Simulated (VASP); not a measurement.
# KSi4I3 (Pm-3m) in VASP: relaxation of cell and atoms with PBE

Aim: the relaxation of cell and atoms of KSi4I3 with PBE.

Everything below comes from runs of VASP 6.6.1. Logs are shortened: lines on timing, memory, paths and dates and some standing lists are left out, and cuts for length are marked.

### 1 The cell of the first run

The structure is cubic, space group Pm-3m (No. 221). Conventional cell: a = 7.657 Å, b = 7.657 Å, c = 7.657 Å, α = 90.00°, β = 90.00°, γ = 90.00°. Around K (site symmetry m-3m) lie 6 Si at 3.83 Å. Around Si (site symmetry 4/mmm) lie 2 K at 3.83 Å and 4 I at 3.83 Å. Around Si (site symmetry m-3m) lie 6 I at 3.83 Å. I (site symmetry 4/mmm) is surrounded by 6 Si at 3.83 Å.

The cell was built by a generator and needn't be a form met in nature.

### 2 Relaxation of cell and atoms, PBE (random cell by space group and Wyckoff sites (Pm-3m, No. 221))

File INCAR:

```
SYSTEM = KSi4I3
PREC = Accurate ; ENCUT = 600
EDIFF = 1E-6 ; ISMEAR = 0
SIGMA = 0.1 ; LREAL = .FALSE.
LASPH = .TRUE. ; NELM = 100
ALGO = Normal ; ISIF = 3
LWAVE = .FALSE. ; LCHARG = .FALSE.
GGA = PE ; IBRION = 2
NSW = 90 ; EDIFFG = -0.04
```

File KPOINTS:

```
Automatic mesh
0
G
  2 2 2
  0 0 0
```

File POSCAR:

```
KSi4I3
1.0
    7.6565043100      0.0000000000      0.0000000000
    0.0000000000      7.6565043100      0.0000000000
    0.0000000000      0.0000000000      7.6565043100
K Si I
1 4 3
Direct
    0.0000000000      0.0000000000      0.0000000000
    0.5000000000      0.0000000000      0.0000000000
    0.0000000000      0.5000000000      0.0000000000
    0.0000000000      0.0000000000      0.5000000000
    0.5000000000      0.5000000000      0.5000000000
    0.0000000000      0.5000000000      0.5000000000
    0.5000000000      0.0000000000      0.5000000000
    0.5000000000      0.5000000000      0.0000000000
```

Potentials or basis: VASP PAW PBE potentials, release 64 (K_sv, Si, I).

Command:

```
cat potpaw_PBE.64/K_sv/POTCAR potpaw_PBE.64/Si/POTCAR potpaw_PBE.64/I/POTCAR > POTCAR
mpirun -np 1 vasp_std > vasp.out
```

OUTCAR:

```text
SYSTEM = KSi4I3
   PREC = Accurate
   ENCUT = 600
   EDIFF = 1E-6
   ISMEAR = 0
   LREAL = .FALSE.
   LASPH = .TRUE.
   NELM = 100
   ISIF = 3
   GGA = PE
   IBRION = 2
   NSW = 90
   EDIFFG = -0.04

 ion  position               nearest neighbor table
   1  0.000  0.000  0.000-
   2  0.500  0.000  0.000-
   3  0.000  0.500  0.000-
   4  0.000  0.000  0.500-
   5  0.500  0.500  0.500-
   6  0.000  0.500  0.500-
   7  0.500  0.000  0.500-
   8  0.500  0.500  0.000-

  LATTYP: Found a simple cubic cell.
 ALAT       =     7.6565043100

  Lattice vectors:

 A1 = (   7.6565043100,   0.0000000000,   0.0000000000)
 A2 = (   0.0000000000,   7.6565043100,   0.0000000000)
 A3 = (   0.0000000000,   0.0000000000,   7.6565043100)

Analysis of symmetry for initial positions (statically):
=====================================================================
 Subroutine PRICEL returns:
 Original cell was already a primitive cell.

 Routine SETGRP: Setting up the symmetry group for a
 simple cubic supercell.

 Subroutine GETGRP returns: Found 48 space group operations
 (whereof 48 operations were pure point group operations)
 out of a pool of 48 trial point group operations.

The static configuration has the point symmetry O_h .

Analysis of symmetry for dynamics (positions and initial velocities):
=====================================================================
 Subroutine PRICEL returns:
 Original cell was already a primitive cell.

 Routine SETGRP: Setting up the symmetry group for a
 simple cubic supercell.

 Subroutine GETGRP returns: Found 48 space group operations
 (whereof 48 operations were pure point group operations)
 out of a pool of 48 trial point group operations.

The dynamic configuration has the point symmetry O_h .

 Subroutine INISYM returns: Found 48 space group operations
 (whereof 48 operations are pure point group operations),
 and found     1 'primitive' translations

----------------------------------------------------------------------------------------

                                     Primitive cell

  volume of cell :     448.8400

  direct lattice vectors                    reciprocal lattice vectors
     7.656504310  0.000000000  0.000000000     0.130607907  0.000000000  0.000000000
     0.000000000  7.656504310  0.000000000     0.000000000  0.130607907  0.000000000
     0.000000000  0.000000000  7.656504310     0.000000000  0.000000000  0.130607907

  length of vectors
     7.656504310  7.656504310  7.656504310     0.130607907  0.130607907  0.130607907

  position of ions in fractional coordinates (direct lattice)
     0.000000000  0.000000000  0.000000000
     0.500000000  0.000000000  0.000000000
     0.000000000  0.500000000  0.000000000
     0.000000000  0.000000000  0.500000000
     0.500000000  0.500000000  0.500000000
     0.000000000  0.500000000  0.500000000
     0.500000000  0.000000000  0.500000000
     0.500000000  0.500000000  0.000000000

  ion indices of the primitive-cell ions
   primitive index   ion index
                 1           1
                 2           2
                 3           3
                 4           4
                 5           5
                 6           6
                 7           7
                 8           8

----------------------------------------------------------------------------------------

 KPOINTS: Automatic mesh

Automatic generation of k-mesh.
 Grid dimensions read from file:
 generate k-points for:    2    2    2

 Generating k-lattice:

  Cartesian coordinates                     Fractional coordinates (reciprocal lattice)
     0.065303953  0.000000000  0.000000000     0.500000000  0.000000000  0.000000000
     0.000000000  0.065303953  0.000000000     0.000000000  0.500000000  0.000000000
     0.000000000  0.000000000  0.065303953     0.000000000  0.000000000  0.500000000

  Length of vectors
     0.065303953  0.065303953  0.065303953

  Shift w.r.t. Gamma in fractional coordinates (k-lattice)
     0.000000000  0.000000000  0.000000000

 Subroutine IBZKPT returns following result:
 ===========================================

 Found      4 irreducible k-points:

 Following reciprocal coordinates:
            Coordinates               Weight
  0.000000  0.000000  0.000000      1.000000
  0.500000  0.000000  0.000000      3.000000
  0.500000  0.500000  0.000000      3.000000
  0.500000  0.500000  0.500000      1.000000
   k-points           NKPTS =      4   k-points in BZ     NKDIM =      4   number of bands    NBANDS=     28
   number of dos      NEDOS =    301   number of ions     NIONS =      8
   total plane-waves  NPLWV = 262144
   dimension x,y,z NGX =    64 NGY =   64 NGZ =   64
   dimension x,y,z NGXF=   128 NGYF=  128 NGZF=  128
   ions per type =               1   4   3
   NGX,Y,Z   is equivalent  to a cutoff of  13.90, 13.90, 13.90 a.u.
   NGXF,Y,Z  is equivalent  to a cutoff of  27.79, 27.79, 27.79 a.u.
 SYSTEM =  KSi4I3
   PREC   = accura    normal or accurate (medium, high low for compatibility)
   ISTART =      0    job   : 0-new  1-cont  2-samecut
   ICHARG =      2    charge: 1-file 2-atom 10-const
   ISPIN  =      1    spin polarized calculation?
   LNONCOLLINEAR =      F non collinear calculations
   LSORBIT =      F    spin-orbit coupling
   LASPH  =      T    aspherical Exc in radial PAW
   ENCUT  =  600.0 eV  44.10 Ry    6.64 a.u.  15.29 15.29 15.29*2*pi/ulx,y,z
   NELM   =    100;   NELMIN=  2; NELMDL= -5     # of ELM steps
   EDIFF  = 0.1E-05   stopping-criterion for ELM
   LREAL  =      F    real-space projection
   EDIFFG = -.4E-01   stopping-criterion for IOM
   NSW    =     90    number of steps for IOM
   IBRION =      2    ionic relax: 0-MD 1-quasi-New 2-CG
   NFREE  =      1    steps in history (QN), initial steepest desc. (CG)
   ISIF   =      3    stress and relaxation
   ISYM   =      2    0-nonsym 1-usesym 2-fastsym
   POTIM  = 0.5000    time-step for ionic-motion
   TEBEG  =    0.0;   TEEND  =   0.0 temperature during run
   PSTRESS=    0.0 pullay stress
   NELECT =      46.0000    total number of electrons
   NUPDOWN=      -1.0000    fix difference up-down
   EMIN   =  10.00;   EMAX   =-10.00  energy-range for DOS
   EFERMI =   0.00;   METHOD = LEGACY
   ISMEAR =     0;   SIGMA  =   0.10  broadening in eV -4-tet -1-fermi 0-gaus
   EFERMI_NEDOS =   21; number of points for ismear=-14 and -15
   IALGO  =     38    algorithm
   IMIX   =      4    mixing-type and parameters
     AMIX     =   0.40;   BMIX     =  1.00
     AMIX_MAG =   1.60;   BMIX_MAG =  1.00
  volume/ion in A,a.u.               =      56.11       378.62
  Fermi-wavevector in a.u.,A,eV,Ry     =   0.766120  1.447757  7.985806  0.586940
  Thomas-Fermi vector in A             =   1.866390
   LORBIT       =      0    0 simple, 1 ext, 2 COOP (PROOUT), +10 PAW based schemes
   GGA     = PE    functional components
   LHFCALC =     F    Hartree Fock is set to
   AEXX    =    0.0000 exact exchange contribution
   IVDW    =     0    specifies the selected vdW correction
   LEPSILON=     F    determine dielectric tensor
   LRPA    =     F    only Hartree local field effects (RPA)
 conjugate gradient relaxation of ions
 non-spin polarized calculation
 Gauss-broadening in eV      SIGMA  =   0.10
  energy-cutoff  :      600.00
  volume of cell :      448.84
 maximum number of plane-waves:     15036
 NGX is ok and might be reduce to    64
   NGX = 31   NGY = 31   NGZ = 31

--------------------------------------- Ionic step        1  -------------------------------------------

 number of electron      46.0000003 magnetization

 Free energy of the ion-electron system (eV)
  ---------------------------------------------------
  ext. energy  EPLUGINS =         0.00000000
  ---------------------------------------------------
  free energy    TOTEN  =       -15.54499644 eV

  energy without entropy =      -15.42615252  energy(sigma->0) =      -15.48557448

------------------------ aborting loop because EDIFF is reached ----------------------------------------

  FORCE on cell =-STRESS in cart. coord.  units (eV):
  Direction    XX          YY          ZZ          XY          YZ          ZX
  --------------------------------------------------------------------------------------
  -------------------------------------------------------------------------------------
  Total      -10.0459367    -10.0459367    -10.0459367     -0.0000000      0.0000000     -0.0000000
  in kB      -35.8599291    -35.8599291    -35.8599291     -0.0000000      0.0000000     -0.0000000
  external PRESSURE =     -35.8599291 kB  Pullay stress =       0.0000000 kB
[... 69 lines left out ...]
  energy  without entropy=      -17.2236523383  energy(sigma->0) =      -17.26703986

--------------------------------------- Ionic step        3  -------------------------------------------

 number of electron      46.0000000 magnetization

 E-fermi :   6.7693     XC(G=0):  -9.6488

 val. band max:        6.5658177139   @ k =   0.5000   0.5000   0.0000
 cond. band min:       6.8373073619   @ k =   0.5000   0.0000   0.0000
 fundamental gap:      0.2714896481
 Fermi energy:         6.7693166101

 k-point     1 :       0.0000    0.0000    0.0000
  band No.  band energies     occupation
      1     -23.5682      2.00000
      2      -8.6454      2.00000
      3      -7.4898      2.00000
      4      -7.4898      2.00000
      5      -7.2819      2.00000
      6      -7.2819      2.00000
[... 236 lines left out ...]
  energy  without entropy=      -18.9122776367  energy(sigma->0) =      -18.94783756

--------------------------------------- Ionic step        6  -------------------------------------------

 number of electron      46.0000003 magnetization

 Free energy of the ion-electron system (eV)
  ---------------------------------------------------
  ext. energy  EPLUGINS =         0.00000000
  ---------------------------------------------------
  free energy    TOTEN  =       -18.99791980 eV

  energy without entropy =      -18.91934870  energy(sigma->0) =      -18.95863425

 E-fermi :   3.8006     XC(G=0):  -8.4163

 val. band max:        3.7741867138   @ k =   0.5000   0.5000   0.5000
 cond. band min:       3.8149002567   @ k =   0.5000   0.0000   0.0000
 fundamental gap:      0.0407135429
 Fermi energy:         3.8006406161

 k-point     1 :       0.0000    0.0000    0.0000
  band No.  band energies     occupation
      1     -26.3537      2.00000
      2     -10.0244      2.00000
      3      -9.9317      2.00000
      4      -9.9317      2.00000
      5      -9.9317      2.00000
      6      -9.5155      2.00000
[... 148 lines left out ...]
  FREE ENERGIE OF THE ION-ELECTRON SYSTEM (eV)
  ---------------------------------------------------
  free  energy   TOTEN  =       -18.9979197960 eV

  energy  without entropy=      -18.9193487038  energy(sigma->0) =      -18.95863425

 reached required accuracy - stopping structural energy minimisation
```

Run time: 11 min. Hardware: 1 thread of Intel Xeon Platinum 8259CL at 2.50GHz (Skylake/Cascade Lake), shared host; peak memory 0.67 GiB.

What came out:

* Free energy: -18.9979 eV
* Relaxed volume: 32.94 Å³/atom
* Relaxed cell: a = 6.411 Å, b = 6.411 Å, c = 6.411 Å, α = 90.00°, β = 90.00°, γ = 90.00°
* Space group after relaxing (to 0.05 Å): Pm-3m (No. 221)
* Energy gained by relaxing: 431.6 meV/atom
* Ionic steps: 6
* Pressure after relaxing: -0.1 GPa
* Band gap on the k mesh: none (metal or under the smearing width)

Step by step:
```csv
step,energy change (eV),largest force (eV/Å),pressure (GPa),volume (Å³)
1,0.0000,0.0000,-3.59,448.84
2,-1.7654,0.0000,-3.65,372.11
3,-1.5631,0.0000,11.71,195.23
4,-3.2065,0.0000,-2.05,297.25
5,-3.4384,0.0000,0.65,254.81
6,-3.4529,0.0000,-0.09,263.49
```

Final structure:
```
K Si I
1.0
     6.41095    0.00000    0.00000
     0.00000    6.41095    0.00000
     0.00000    0.00000    6.41095
K Si I
1 4 3
Direct
  0.00000 0.00000 0.00000
  0.50000 0.00000 0.00000
  0.00000 0.50000 0.00000
  0.00000 0.00000 0.50000
  0.50000 0.50000 0.50000
  0.00000 0.50000 0.50000
  0.50000 0.00000 0.50000
  0.50000 0.50000 0.00000
```

Caveat: the k mesh is coarse (spacing up to 0.41 Å⁻¹), so the values aren't converged; the volume moved by over 15 % at a fixed basis, so the end points are rough.

The «fundamental gap» in VASP's log is the distance between the sampled levels on either side of the Fermi energy, which even a metal has on a finite mesh.

Checking the settings:

The output of the VASP run above holds a warning:

```
Your highest band is occupied at some k-points! Unless you are
performing a calculation for an insulator or semiconductor, without
unoccupied bands, you have included TOO FEW BANDS!! Please increase
the parameter NBANDS in file INCAR to ensure that the highest band
is unoccupied at all k-points. It is always recommended to include
a few unoccupied bands to accelerate the convergence of
molecular-dynamics runs (even for insulators or semiconductors),
since the presence of unoccupied bands improves wavefunction
prediction and helps to suppress 'band-crossings'.
```

With 28 bands the highest one wasn't always empty. A run without an empty band can't tell whether further states should be occupied, and if they should, its results are off.

So the calculation was run again with this line in the INCAR, all else as before:

```
NBANDS = 40
```

The warning no longer appears.

|  | first run | second run |
| --- | --- | --- |
| energy per atom, σ → 0 (eV) | -2.3698 | -2.3701 |
| relaxed volume per atom (Å³) | 32.94 | 32.81 |
| relaxed length of the first cell vector (Å) | 6.411 | 6.403 |

Here the values hardly move, which could only be known by checking.

Both runs used VASP 6.6.1, the later one in a build with local bug fixes. The second took 9.9 min on one core of an Intel Xeon 6975P-C, on a shared host.
